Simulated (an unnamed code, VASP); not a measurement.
One calculation of Si5Ge, two programs

File INCAR:

```
SYSTEM = Si5Ge
ALGO = Normal ; EDIFF = 1E-6
EDIFFG = -0.04 ; ENCUT = 600
GGA = PE ; IBRION = 2
ISIF = 3 ; ISMEAR = 0
LASPH = .TRUE. ; LCHARG = .FALSE.
LREAL = .FALSE. ; LWAVE = .FALSE.
NELM = 100 ; NSW = 90
PREC = Accurate ; SIGMA = 0.1
```

Contents of KPOINTS:

```
k-points
0
G
  6 4 2
  0 0 0
```

POSCAR

```
Si5Ge
1.0
    2.8211855700      0.0000000000      0.0000000000
    0.0000000000      3.9897589000      0.0000000000
    0.0000000000      0.0000000000      8.4635567200
Si Ge
5 1
Direct
    0.0000000000      0.0000000000      0.8333333300
    0.5000000000      0.5000000000      0.0000000000
    0.0000000000      0.0000000000      0.1666666700
    0.5000000000      0.5000000000      0.3333333300
    0.5000000000      0.5000000000      0.6666666700
    0.0000000000      0.0000000000      0.5000000000
```

Input for the unnamed code:

```yaml
crystal:
  lattice:
    - [2.82118557, 0.0, 0.0]
    - [0.0, 3.9897589, 0.0]
    - [0.0, 0.0, 8.46355672]
  atoms:
    - { symbol: Si, position: [0.0, 0.0, 0.83333333] }
    - { symbol: Si, position: [0.5, 0.5, 0.0] }
    - { symbol: Si, position: [0.0, 0.0, 0.16666667] }
    - { symbol: Si, position: [0.5, 0.5, 0.33333333] }
    - { symbol: Si, position: [0.5, 0.5, 0.66666667] }
    - { symbol: Ge, position: [0.0, 0.0, 0.5] }
basis:
  ecutwfc: 420
kpoints:
  mp_grid: { grid: [6, 4, 2] }
hamiltonian:
  xc: pbe
scf:
  occupations: { method: gaussian, width: 0.1 }
  lower_state_search: "off"
output:
  forces: true
  stress: true
  eigenvalues: true
relax:
  adjacent_minimum: "off"
  f_tol: 0.04
  max_steps: 70
  cell: { stress_tol: 0.4 }
```

Alike in both runs: task relaxation of cell and atoms; functional PBE; k mesh 6 × 4 × 2; occupations gaussian, width 0.1 eV; no spin polarisation.

|  | VASP | unnamed code |
| --- | --- | --- |
| version | VASP 6.6.1 | unnamed code |
| potentials or method | VASP PAW PBE potentials, release 64 (Si, Ge_d), cutoff 600 eV | scalar-relativistic, plane waves, PAW |
| valence electrons in the cell | 34 | 34 |

The unnamed code gave:

| Item | Value |
| --- | --- |
| gap on the k mesh at the Fermi level, each at its own relaxed structure (eV) | none |
| relaxed volume (Å³/atom) | 15.50 |
| relaxed cell length with the largest relative difference (Å) | 2.837 |

**Question.** Which values does VASP return?

**Answer.** gap on the k mesh at the Fermi level, each at its own relaxed structure (eV): none; relaxed volume (Å³/atom): 15.51; relaxed cell length with the largest relative difference (Å): 2.841.

A gap of «none» marks a metal or a gap that the smearing closes.

The k mesh is coarse, so the values compare programs but aren't converged. Noted on VASP's run: too few bands were computed for a metal, which may touch its energy and stress.

Run times:

|  | unnamed code | VASP |
| --- | --- | --- |
| wall time | 41 s | not given |
| run on | 1 thread | 1 core |
| processor | AMD EPYC (Zen 3) | Intel Xeon 6975P-C |
| launch command | `dft run input.yaml --threads 1 --pin off --max-ram 2560MiB --backend cpu --events-out ev --progress --plain --runs-dir out` | `mpirun -np 1 vasp_std > vasp.out` |

Each time is that of a single run on a host shared with other jobs, which can slow it. The unnamed code's time covers its whole relaxation, of 8 steps. The unnamed code was a development build.

A closer look at the VASP input:

There is a warning in the output of the VASP run above:

```
Your highest band is occupied at some k-points! Unless you are
performing a calculation for an insulator or semiconductor, without
unoccupied bands, you have included TOO FEW BANDS!! Please increase
the parameter NBANDS in file INCAR to ensure that the highest band
is unoccupied at all k-points. It is always recommended to include
a few unoccupied bands to accelerate the convergence of
molecular-dynamics runs (even for insulators or semiconductors),
since the presence of unoccupied bands improves wavefunction
prediction and helps to suppress 'band-crossings'.
```

With 21 bands the highest one wasn't always empty. A run without an empty band can't tell whether further states should be occupied, and if they should, its results are off.

The run was repeated with this line in the INCAR, and nothing else changed:

```
NBANDS = 30
```

The warning no longer appears.

|  | first run | second run |
| --- | --- | --- |
| relaxed volume per atom (Å³) | 15.51 | 15.51 |
| relaxed length of the first cell vector (Å) | 2.841 | 2.838 |

Here the values hardly move, which could only be known by checking.

Both runs used VASP 6.6.1, the later one in a build with local bug fixes.
